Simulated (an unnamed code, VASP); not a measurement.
Two plane-wave programs on MgO

INCAR

```
PREC     = Accurate       # precision mode
ENCUT    = 600            # plane-wave cutoff, eV
EDIFF    = 1E-6           # SCF threshold, eV
ISMEAR   = 0              # smearing method
SIGMA    = 0.05           # smearing width, eV
LREAL    = False          # projectors in reciprocal space
LASPH    = True           # aspherical terms in the spheres
NELM     = 120            # most SCF steps
ALGO     = Normal         # electronic algorithm
ISIF     = 2              # what is computed and relaxed
LWAVE    = False          # write WAVECAR
LCHARG   = True           # write CHGCAR
GGA      = CA             # functional
LELF     = True           # ELF
LVHAR    = True         
NBANDS   = 15             # bands
GGA_COMPAT= False
```

File KPOINTS:

```
regular mesh
0
Gamma
  10 10 10
```

Contents of POSCAR:

```
MgO
1.0
    0.0000000000      2.1351500000      2.1351500000
    2.1351500000      0.0000000000      2.1351500000
    2.1351500000      2.1351500000      0.0000000000
Mg O
1 1
Direct
    0.0000000000      0.0000000000      0.0000000000
    0.5087815844      0.5087815844      0.4912184156
```

Input for the unnamed code:

```yaml
crystal:
  lattice:
    - [0.0, 2.13515, 2.13515]
    - [2.13515, 0.0, 2.13515]
    - [2.13515, 2.13515, 0.0]
  atoms:
    - { symbol: Mg, position: [0.0, 0.0, 0.0] }
    - { symbol: O, position: [0.5087815844, 0.5087815844, 0.4912184156] }
basis:
  ecutwfc: 420
kpoints:
  mp_grid: { grid: [10, 10, 10] }
hamiltonian:
  xc: lda
scf:
  occupations: { method: gaussian, width: 0.05 }
output:
  forces: true
  stress: true
  eigenvalues: true
```

Change from the starting cell: all O atoms moved +0.037 Å, as atom 2 along Cartesian [0 0 1].

Alike in both runs: task single point; functional LDA; k mesh 10 × 10 × 10; occupations gaussian, width 0.05 eV; no spin polarisation.

|  | VASP | unnamed code |
| --- | --- | --- |
| version | VASP 6.6.1 | unnamed code |
| potentials or method | VASP PAW LDA potentials, release 64 (Mg_sv, O), cutoff 600 eV | scalar-relativistic, plane waves, PAW |
| valence electrons in the cell | 16 | 16 |

The unnamed code gave:

```
gap on the k mesh at the Fermi level (eV) : 4.27
least direct gap on the mesh (eV)         : 4.27
rms of the force components (eV/Å)        : 0.086
```

**Question.** Which values does VASP return?

**Answer.** gap on the k mesh at the Fermi level (eV): 4.29; least direct gap on the mesh (eV): 4.29; rms of the force components (eV/Å): 0.091.

LDA's correlation is that of Perdew and Zunger in VASP and of Perdew and Wang (1992) in the unnamed code. Atom by atom the forces differ by 0.004 eV/Å (rms over components).

Noted on VASP's run: the cutoff is short for stress, so the pressure is rough.

Refining the calculation:

A setting needs another look in the VASP run above. ENCUT = 600 eV leaves little margin over the default cutoff (ENMAX) of the Mg_sv potential. An incomplete basis shows most in the stress, where it acts as a false pressure (Pulay stress), and so also in a relaxed cell. The usual choice for stresses is about 1.3 times the largest ENMAX.

The run was repeated with this line in the INCAR, all else as before:

```
ENCUT = 650
```

|  | first run | second run |
| --- | --- | --- |
| pressure (GPa) | -11.33 | -11.67 |
| gap on the k mesh (eV) | 4.29 | 4.29 |
| largest force on an atom (eV/Å) | 0.157 | 0.157 |

With the change the pressure falls by 0.34 GPa. As far as this setting goes, the second run's values are the better ones. The other settings and the input cell are as before, and weren't tested.

Both runs used VASP 6.6.1, the later one in a build with local bug fixes that don't change this comparison.

Command line of the VASP run:

```sh
cat potpaw_LDA.64/Mg_sv/POTCAR potpaw_LDA.64/O/POTCAR > POTCAR
mpirun -np 1 vasp_std > vasp.out
```
